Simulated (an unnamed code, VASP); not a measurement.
# Cross-check of TiSe2 between VASP and the unnamed code, part 2 of 3

Wanted: the spread between two codes on one cell, functional and k mesh. The cell is taken from a series of runs on this material, whose earlier steps may have relaxed, scaled, displaced or heated it; both programs get it as it stands.

VASP 6.6.1 and the unnamed code.

So far: The structure; VASP: zone-centre phonons, PBE, pair 1.

**3. The unnamed code: zone-centre phonons, PBE, pair 1**

Level of this step: the unnamed code beside VASP: Kohn-Sham DFT, plane waves, PBE (unnamed code).

The unnamed code runs on its PAW soft_1 files.

The same cell, functional and mesh now go to the unnamed code, which takes its cutoff from its data sets.

File input.yaml:

```yaml
crystal:
  lattice:
    - [3.4935676251, 0.0, 0.0]
    - [-1.7467838126, 3.0557734963, 0.0]
    - [0.0, 0.0, 30.46]
  atoms:
    - { symbol: Ti, position: [0.3338229676, 0.6676459352, 0.3282994091] }
    - { symbol: Se, position: [0.6664218495, 0.3328436991, 0.3812994022] }
    - { symbol: Se, position: [0.6664218495, 0.3328436991, 0.275299416] }
  periodic: [true, true, false]
kpoints:
  mp_grid: { grid: [9, 9, 1] }
hamiltonian:
  xc: pbe
  pseudopotentials: { kind: paw, paw: { folder: soft_1 } }
scf:
  occupations: { method: fixed }
output:
  eigenvalues: true
phonons:
  method: dfpt
```

Command:

```console
> dft run input.yaml --threads 4 --pin off --max-ram 16384MiB --backend cpu --events-out ev --progress --plain --runs-dir out
```

Numbers of over 12 decimals in the logs are rounded to 6 here.

Log:

```text
Warning: crystal.symmetry: narrowed to the stabiliser of the run's FFT grids — unitary ops 4 → 2. A phonons.method: dfpt run fills in the rows of the dynamical matrix that it does not solve by its symmetry operations, which is exact only for operations that map its FFT grids onto themselves: filled in by any other, the frequencies could depend on the order in which like atoms are typed, or, by more than the grids' own error, on where the crystal sits among the grids' points. Excluded: 2 operations. The run can therefore solve more perturbations, solve them on more k-points, or both, and cost more. [rest of the remark cut]
Engine: dft, aarch64-unknown-linux-gnu
Pseudopotentials: kind: paw
Pseudopotential: Ti, paw, valence charge 12, recommended cutoff 420 eV (normal), soft_1/Ti.paw
Pseudopotential: Se, paw, valence charge 16, recommended cutoff 420 eV (normal), soft_1/Se.paw
Functional definition: PBE
  parameter kappa = 0.804
  parameter beta = 0.066725
  exchange = pbe_x(kappa = kappa, mu = beta*pi^2/3)
  correlation = pbe_c(beta = beta)
Crystal: 3 atoms, lattice volume = 325.177 Å³
Basis set: ecut = 420 eV, 6315 PW (Γ), exchange–correlation on 48×48×432 points (8 copies of the dense FFT grid, shifted against one another)
Bands: 27, of which v1, the nominal top of the filled ones, is band 22 counted from 1 (21 counted from 0)
Symmetry: 4 space group operations
k-points: 25 of 81 (irreducible under 2 space group operations, time reversal used)
Non-local potential: Ti, projectors of the file, l = 0: 3, l = 1: 2, l = 2: 3, l = 3: 1
Non-local potential: Se, projectors of the file, l = 0: 2, l = 1: 2, l = 2: 3, l = 3: 1
PAW form: soft (Blöchl's): semilocal exchange-correlation on the pseudo side does not see the compensation charge
PAW one-centre angular grid: Ti, 590 points (default); XC on 64 Gauss nodes
PAW one-centre angular grid: Se, 590 points (default); XC on 64 Gauss nodes
Initial density: superposition of atomic densities (neutral atoms: chi_scale 0, normalization atom)
Initial wavefunctions: pseudopotential atomic-orbital guess
Functional: x = pbe(κ = 0.804, μ = 0.219515), c = pbe(β = 0.066725)
SCF iter   1: F=—  HF=-13441.308391 eV  |F-HF|=—  |Δ(HF+E_count)|=         —  Δρ=2.30e-2  dr2=2.08e0  ethr=3.10e-3  ⟨swp⟩=6.0  Hψ=2813  notcnv=0  defer=52
preconditioner: auto → Resta (q_TF=auto, 1.955 Å⁻¹)  ε∞=2.2  [insulator: Δε(μ)=0.780 eV  Ē_g=7.406 eV  n_scr=18 (ndim 8)  ℏωp=8.2 eV  f_vac=0.764  ε∞_Penn≈2.2  vacuum switching on, ρ_ref=4.0e-3 e/Å³]
SCF iter   2: F=—  HF=-13441.256493 eV  |F-HF|=—  |Δ(HF+E_count)|=   5.19e-2  Δρ=2.49e-2  dr2=4.35e0  ethr=3.10e-3  ⟨swp⟩=4.1  Hψ=1617  notcnv=0  defer=58
SCF iter   3: F=—  HF=-13440.938385 eV  |F-HF|=—  |Δ(HF+E_count)|=   3.18e-1  Δρ=1.23e-2  dr2=7.48e-1  ethr=3.10e-3  ⟨swp⟩=4.0  Hψ=1214  notcnv=0  defer=60
SCF iter   4: F=—  HF=-13440.860062 eV  |F-HF|=—  |Δ(HF+E_count)|=   7.83e-2  Δρ=5.21e-3  dr2=1.14e-1  ethr=1.70e-3  ⟨swp⟩=2.4  Hψ=1000  notcnv=0  defer=62
SCF iter   5: F=—  HF=-13440.851284 eV  |F-HF|=—  |Δ(HF+E_count)|=   8.78e-3  Δρ=9.42e-4  dr2=3.01e-3  ethr=2.59e-4  ⟨swp⟩=2.9  Hψ=947  notcnv=0  defer=69
SCF iter   6: F=—  HF=-13440.851660 eV  |F-HF|=—  |Δ(HF+E_count)|=   3.76e-4  Δρ=2.08e-4  dr2=1.27e-4  ethr=6.85e-6  ⟨swp⟩=3.0  Hψ=1319  notcnv=0  defer=75
SCF iter   7: F=—  HF=-13440.851701 eV  |F-HF|=—  |Δ(HF+E_count)|=   4.16e-5  Δρ=1.16e-4  dr2=5.93e-5  ethr=2.88e-7  ⟨swp⟩=4.0  Hψ=1485  notcnv=0  defer=71
SCF iter   8: F=—  HF=-13440.851695 eV  |F-HF|=—  |Δ(HF+E_count)|=   6.02e-6  Δρ=1.88e-5  dr2=1.23e-6  ethr=1.35e-7  ⟨swp⟩=3.2  Hψ=1305  notcnv=0  defer=69
SCF iter   9: F=—  HF=-13440.851749 eV  |F-HF|=—  |Δ(HF+E_count)|=   5.41e-5  Δρ=9.32e-6  dr2=2.83e-7  ethr=2.79e-9  ⟨swp⟩=3.6  Hψ=1443  notcnv=0  defer=67
SCF iter  10: F=—  HF=-13440.851749 eV  |F-HF|=—  |Δ(HF+E_count)|=   2.10e-8  Δρ=2.01e-6  dr2=2.26e-8  ethr=6.42e-10  ⟨swp⟩=4.0  Hψ=1432  notcnv=0  defer=66
SCF iter  11: F=—  HF=-13440.851749 eV  |F-HF|=—  |Δ(HF+E_count)|=   1.52e-9  Δρ=4.57e-7  dr2=1.58e-9  ethr=5.13e-11  ⟨swp⟩=3.1  Hψ=986  notcnv=0  defer=66
SCF iter  12: F=—  HF=-13440.851749 eV  |F-HF|=—  |Δ(HF+E_count)|=  7.89e-10  Δρ=1.82e-7  dr2=2.52e-10  ethr=3.58e-12  ⟨swp⟩=3.0  Hψ=1040  notcnv=0  defer=66
SCF iter  13: F=-13440.851749 eV  HF=-13440.851749 eV  |F-HF|=2.22e-10  |Δ(HF+E_count)|=  2.22e-10  Δρ=5.35e-8  dr2=2.06e-11  ethr=1.00e-12  ⟨swp⟩=20.6  Hψ=5362  notcnv=0
SCF 1 converged in 13 iterations: F = -13440.851749 eV  dr2 = 2.06e-11
  greatest PAW one-centre occupation: 1.000 electrons in one spin orbital (limit 2), on the Se atom at site 1 (counted from 0), in its partial waves of l = 2
DFPT response loops at Γ: preconditioner auto → none (the input reference at scf.mixing.eps_inf says where Resta's filter doesn't serve); β = 0.50; Broyden in place of MSR1
SCF converged after 13 iterations
Free energy (F): -13440.851749 eV
Harris-Foulkes:  -13440.851749 eV  (|F-HF|=2.22e-10)
Internal energy: -13440.851749 eV  (E = F + TS)
E sigma→0 (E₀):  -13440.851749 eV
Fermi energy:    -6.193223 eV
--- Per-component energies (eV) ---
  E_band       = -1581.955880
  E_kinetic    = 500.361452
  E_local      = -103647.488094  (includes V_loc(G=0)·N_el)
  E_nonlocal   = -648.876699
  E_hartree    = 51544.339128
  E_xc         = -286.455886
  E_vxc        = -326.261189  (∫ρ·V_xc dr)
  E_paw        = -5301.329746  (= ΣΔE_a)
  E_vpaw       = -548.369285  (= ΣTr[D̂ρ^β])
  E_aug_tail   = -0.000843  (compensation charges beyond the density's cutoff)
  E_ewald      = 44398.598938
  E_smearing   = -0.000000  (= −TS)
  E_closure    = 0.000000  (closes the sum)
  Σ components = -13440.851749   (vs F -13440.851749, Δ=0.00e0)
--- Band table (eV; the first three rows and the last of 25) ---
  k-point 0: bands = [... 18 lower, -7.0490, -6.7046, -6.2456, -6.1932, -4.6882, -3.1182, -3.0906, -2.9456, ... 1 higher]
  k-point 1: bands = [... 18 lower, -7.0005, -6.9796, -6.3949, -6.2575, -4.8087, -3.3825, -3.2852, -3.0659, ... 1 higher]
  k-point 2: bands = [... 18 lower, -7.7706, -6.8188, -6.8045, -6.4312, -5.1911, -3.5409, -3.4421, -3.3841, ... 1 higher]
  k-point 24: bands = [... 18 lower, -8.8427, -7.8265, -7.6481, -6.4446, -5.3633, -3.7195, -3.6379, -3.1803, ... 1 higher]
--- Phonons (Γ-DFPT): 9 representative perturbations + reference, on 25 of 81 k-points (Σ response iterations 42) ---
  ASR residual: 8.627e-5 → 0.000e0 eV/Å²; symmetrization residual: 5.531e-6 eV/Å²
  The last average, over the group as it would stand without the narrowing to the FFT grids, took up to 2.231e-6 eV/Å² of the zone centre's force constants
  ASR residual per site (eV/Å²): 8.63e-5 3.77e-5 4.87e-5
  Γ frequencies (cm⁻¹): 0.00 0.00 0.00 58.98 61.75 211.17 223.49 226.64 291.43
  non-analytic LO–TO correction: not included (Born effective charges unavailable; polar crystals: no LO–TO splitting at Γ)
```

Elapsed: 70 s, on 4 threads of Arm Neoverse V1, shared host; peak memory 1.2 GiB.

In the SCF lines HF is the Harris–Foulkes energy and dr2 the Hartree energy of the density residual, in eV; the loop may stop once dr2 is under the threshold and the program's other checks hold. Hψ counts applications of the Hamiltonian.

**4. Comparison**

Known differences besides the potentials themselves: fixed occupations in the unnamed code, narrow Gaussian smearing in VASP; the unnamed code cuts the interaction across the vacuum, VASP repeats the sheet with a dipole correction (LDIPOL); the data sets hold 44 valence electrons in the unnamed code (on its PAW soft_1 files) and 24 in VASP; the cutoff is 420 eV in the unnamed code and 500 eV in VASP. Total energies have different zeros and are not compared.

Compared:

```tsv
quantity	unnamed code	VASP	difference
frequency 1 of the sorted lists (cm⁻¹)	0.0	-136.4	+136.4
```

That frequency is where the two lists differ most. Here are all the zone-centre modes by rising frequency (cm⁻¹; imaginary ones negative). Three are rigid translations and should lie at zero:

```tsv
program	modes
unnamed code	0.0, 0.0, 0.0, 59.0, 61.8, 211.2, 223.5, 226.6, 291.4
VASP	-136.4, -0.1, -0.1, 59.6, 62.2, 211.8, 224.4, 227.7, 420.9
```

Not compared: the zone-centre modes one by one (VASP has an acoustic mode far from zero). Where the cell holds vacuum, a pressure given here is an average over it and none of the material.

**5. VASP: zone-centre phonons, PBE, pair 2**

Second derivatives magnify differences that forces hide, and they need a tight electronic threshold.

File INCAR:

```
SYSTEM = TiSe2
PREC = Accurate
ENCUT = 500
EDIFF = 1E-08
NELM = 120
ISMEAR = 0
SIGMA = 0.01
LREAL = .FALSE.
ALGO = Normal
GGA = PE
NBANDS = 18
LASPH = .TRUE.
LORBIT = 11
LWAVE = .FALSE.
LCHARG = .FALSE.
ISIF = 2
LDIPOL = .TRUE.
IDIPOL = 3
DIPOL = 0.5 0.5 0.328
LVHAR = .TRUE.
IBRION = 8
GGA_COMPAT = .FALSE.
EFERMI = MIDGAP
NELMDL = -8
KPAR = 2
```

File POSCAR:

```
TiSe2
1.0
    3.5285033013      0.0000000000      0.0000000000
   -1.7642516507      3.0557734963      0.0000000000
    0.0000000000      0.0000000000     30.4600000000
Ti Se
1 2
Direct
    0.3333333333      0.6666666667      0.3282994091
    0.6666666667      0.3333333333      0.3811621058
    0.6666666667      0.3333333333      0.2754367123
```

File KPOINTS:

```
Automatic mesh
0
Gamma
9 9 1
0 0 0
```

PAW data sets: Ti_sv and Se (PBE family, release 64).

Command:

```console
> mpirun -np 2 vasp_std
```

Log:

```text
[... set-up lines as in an earlier step ...]
 entering main loop
       N       E                     dE             d eps       ncg     rms          rms(c)
DAV:   1     0.164440720213E+03    0.16444E+03   -0.10133E+04   536   0.954E+02
DAV:   2     0.437732747666E+01   -0.16006E+03   -0.15743E+03   582   0.230E+02
DAV:   3    -0.198565168399E+02   -0.24234E+02   -0.24119E+02   762   0.825E+01
DAV:   4    -0.209284469933E+02   -0.10719E+01   -0.10685E+01   580   0.168E+01
[...]
DAV:  30    -0.178367337364E+02   -0.47285E-07    0.95896E-10   304   0.109E-04    0.177E-05
DAV:  31    -0.178367337492E+02   -0.12772E-07    0.11749E-09   264   0.578E-05    0.112E-05
DAV:  32    -0.178367337515E+02   -0.23629E-08    0.12417E-09   262   0.291E-05
   1 F= -.17836734E+02 E0= -.17836734E+02  d E =0.000000E+00
 Linear response reoptimize wavefunctions to high precision
DAV:   1    -0.178367337551E+02   -0.35066E-08    0.12729E-09   288   0.175E-05
DAV:   2    -0.178367337551E+02   -0.16371E-10    0.12920E-09   262   0.817E-06
[...]
RMM:  13    -0.763138920988E-01    0.14723E-06    0.12911E-07  3879   0.216E-04    0.146E-05
RMM:  14    -0.763139185401E-01   -0.26441E-07    0.26291E-08  3950   0.123E-04    0.875E-06
RMM:  15    -0.763139187573E-01   -0.21718E-09    0.25018E-08  3966   0.720E-05    0.560E-06
 first order change of Fermi-energy   0.73140E-04
 force on displaced ion       2 direction 1 :  -2.213   0.003   0.004
 Linear response progress:
  Degree of freedom:   4/  4
       N       E                     dE             d eps       ncg     rms          rms(c)
RMM:   1    -0.156832089908E+00   -0.15683E+00   -0.17359E-01   942   0.246E+00
RMM:   2    -0.118571747109E+00    0.38260E-01   -0.16936E-02   843   0.632E-01    0.225E-01
RMM:   3    -0.115936520073E+00    0.26352E-02   -0.13788E-02   844   0.440E-01    0.203E-01
RMM:   4    -0.113977149867E+00    0.19594E-02   -0.16975E-03   826   0.251E-01    0.660E-02
[...]
RMM:  25    -0.114472062398E+00   -0.52971E-07   -0.13098E-08   864   0.435E-06    0.714E-07
RMM:  26    -0.114472074242E+00   -0.11844E-07   -0.56385E-09   790   0.218E-06    0.352E-07
RMM:  27    -0.114472080748E+00   -0.65062E-08   -0.21404E-09   673   0.158E-06    0.102E-07
 first order change of Fermi-energy   0.41456E-01
 force on displaced ion       2 direction 3 :  -0.000  -0.000  -4.758
 Linear response finished
```

From OUTCAR (step 5):

```text
  Total       -0.6152216     -0.6152216      0.0575832      0.0000000      0.0000000      0.0000000
  in kB       -3.0012391     -3.0012391      0.2809083      0.0000000      0.0000000      0.0000000
  external PRESSURE =      -1.9071899 kB  Pullay stress =       0.0000000 kB

 POSITION                                       TOTAL-FORCE (eV/Angst)
 -----------------------------------------------------------------------------------
     -0.00000      2.03718     10.00000        -0.000000      0.000000      0.000000
      1.76425      1.01859     11.61020         0.000000     -0.000000      0.021726
      1.76425      1.01859      8.38980         0.000000     -0.000000     -0.021726
 -----------------------------------------------------------------------------------
    total drift:                                0.000000     -0.000000      0.000014

[... 2 further parts left out ...]
```

**6. The unnamed code: zone-centre phonons, PBE, pair 2**

The same cell, functional and mesh now go to the unnamed code, which takes its cutoff from its data sets.

The cell is taken from a series of runs on this material, whose earlier steps may have relaxed, scaled, displaced or heated it; both programs get it as it stands.

input.yaml, the sections that differ from step 3:

```yaml
crystal:
  lattice:
    - [3.5285033013, 0.0, 0.0]
    - [-1.7642516507, 3.0557734963, 0.0]
    - [0.0, 0.0, 30.46]
  atoms:
    - { symbol: Ti, position: [0.3333333333, 0.6666666667, 0.3282994091] }
    - { symbol: Se, position: [0.6666666667, 0.3333333333, 0.3811621058] }
    - { symbol: Se, position: [0.6666666667, 0.3333333333, 0.2754367123] }
  periodic: [true, true, false]
# kpoints, hamiltonian, scf, output, phonons: as in step 3
```

Command:

```console
> dft run input.yaml --threads 4 --pin off --max-ram 16384MiB --backend cpu --events-out ev --progress --plain --runs-dir out
```

Log:

```text
[...]
Crystal: 3 atoms, lattice volume = 328.429 Å³
Basis set: ecut = 420 eV, 6371 PW (Γ), exchange–correlation on 48×48×432 points (8 copies of the dense FFT grid, shifted against one another)
Bands: 27, of which v1, the nominal top of the filled ones, is band 22 counted from 1 (21 counted from 0)
Symmetry: 12 space group operations
[...]
k-point 2: bands = [... 18 lower, -7.7562, -6.8966, -6.8950, -6.4055, -5.1892, -3.5571, -3.5172, -3.4353, ... 1 higher]
  k-point 24: bands = [... 18 lower, -8.8582, -7.8194, -7.6804, -6.4501, -5.3759, -3.8029, -3.6712, -3.2063, ... 1 higher]
[...]
ASR residual: 3.688e-5 → 0.000e0 eV/Å²; symmetrization residual: 2.926e-5 eV/Å²
[...]
ASR residual per site (eV/Å²): 2.19e-5 3.69e-5 3.37e-5
  Γ frequencies (cm⁻¹): 0.00 0.00 0.00 57.36 57.36 210.67 225.28 225.28 287.14
[...]
[key lines of the parts left out:]
SCF converged after 12 iterations
Free energy (F): -13440.847720 eV
Fermi energy:    -6.208512 eV
```

The job ended after 52 s (4 threads of Arm Neoverse V1, shared host; peak memory 1.2 GiB).

**7. Side by side**

What differs besides the data sets and the points named for the pairs above, as far as they apply: the data sets hold 44 valence electrons in the unnamed code (on its PAW soft_1 files) and 24 in VASP. Total energies have different zeros and are not compared.

Both answers:

```tsv
quantity	unnamed code	VASP	difference
frequency 1 of the sorted lists (cm⁻¹)	0.0	-136.2	+136.2
```

That frequency is where the two lists differ most. Here are all the zone-centre modes by rising frequency (cm⁻¹; imaginary ones negative). Three are rigid translations and should lie at zero:

```tsv
program	modes
unnamed code	0.0, 0.0, 0.0, 57.4, 57.4, 210.7, 225.3, 225.3, 287.1
VASP	-136.2, -0.1, -0.1, 57.8, 57.8, 211.3, 226.3, 226.3, 417.0
```

Not compared: the zone-centre modes one by one (VASP has an acoustic mode far from zero). Where the cell holds vacuum, a pressure given here is an average over it and none of the material.

**Going back: the dipole correction in a response run**

The input of VASP's phonon run in step 5 combines linear response (IBRION = 8) with the dipole correction (LDIPOL). VASP doesn't warn of that, but in this version the combination can spoil the modes that move atoms along the normal. The modes show it: a free slab can be moved in any direction at no cost, so three of them must be zero, yet only two lie within 10 cm⁻¹ of zero.

The rerun leaves the dipole correction out. Changes to INCAR:

```diff
-LDIPOL = .TRUE.
-IDIPOL = 3
-DIPOL = 0.5 0.5 0.328
-LVHAR = .TRUE.
-KPAR = 2
+KPAR = 4
```

KPAR shares the k points among the ranks. The runs side by side:

| run | LDIPOL |
| --- | --- |
| first run | on |
| rerun | off |
| finite displacements | on |

The modes in cm⁻¹, with imaginary ones negative and each column sorted, so that a row need not be the same vibration throughout:

| no. | first run | rerun | finite displacements | unnamed code, unchanged |
| --- | --- | --- | --- | --- |
| 1 | -136.2 | -0.1 | -0.1 | 0.0 |
| 2 | -0.1 | -0.1 | 0.0 | 0.0 |
| 3 | -0.1 | -0.1 | 0.0 | 0.0 |
| 4 | 57.8 | 57.8 | 57.8 | 57.4 |
| 5 | 57.8 | 57.8 | 57.8 | 57.4 |
| 6 | 211.3 | 211.1 | 211.1 | 210.7 |
| 7 | 226.3 | 226.3 | 226.2 | 225.3 |
| 8 | 226.3 | 226.3 | 226.2 | 225.3 |
| 9 | 417.0 | 288.4 | 287.9 | 287.1 |

Finite displacements (IBRION = 6) are an independent check, and do work with the dipole correction. Row by row, the rerun and that check differ by at most 0.5 cm⁻¹. The first run was on 2 MPI ranks of Intel Xeon 6975P-C (Granite Rapids), shared host. The new runs used another build of VASP 6.6.1, on 4 MPI ranks of AMD EPYC (Zen 3) in a virtual machine, shared host.

Other runs of this study shared this setting, and were rerun too (modes are numbered from the lowest):

| run | quantity | first | rerun |
| --- | --- | --- | --- |
| PBE phonon run, first cell vector 3.494 Å | mode 1 (cm⁻¹) | -136.4 | -0.1 |
|  | mode 9 (cm⁻¹) | 420.9 | 292.7 |

Row by row, the first run and the rerun differ most at no. 1 (-136.2 against -0.1 cm⁻¹) and no. 9 (417.0 against 288.4 cm⁻¹). Row by row, the rerun and the unnamed code differ by at most 1.3 cm⁻¹. These values supersede the first ones. Other numbers and conclusions above still rest on the first settings, and may be off too.

(Part 2 of 3 ends here.)

[Lines on the potential files, build, host, timing and source positions are cut from VASP's logs without a mark.]

[Logs are printed without paths, hosts, clocks, repeated set-up lines and the standing remarks that a program may print on its own settings, such as how far it seeks lower states.]

[Hosts, paths, dates, database ids (printed as entryN), source tags and the programs' standing remarks are cut or masked in the printed files.]

[VASP runs that did not converge can be left out without a line of their own.]
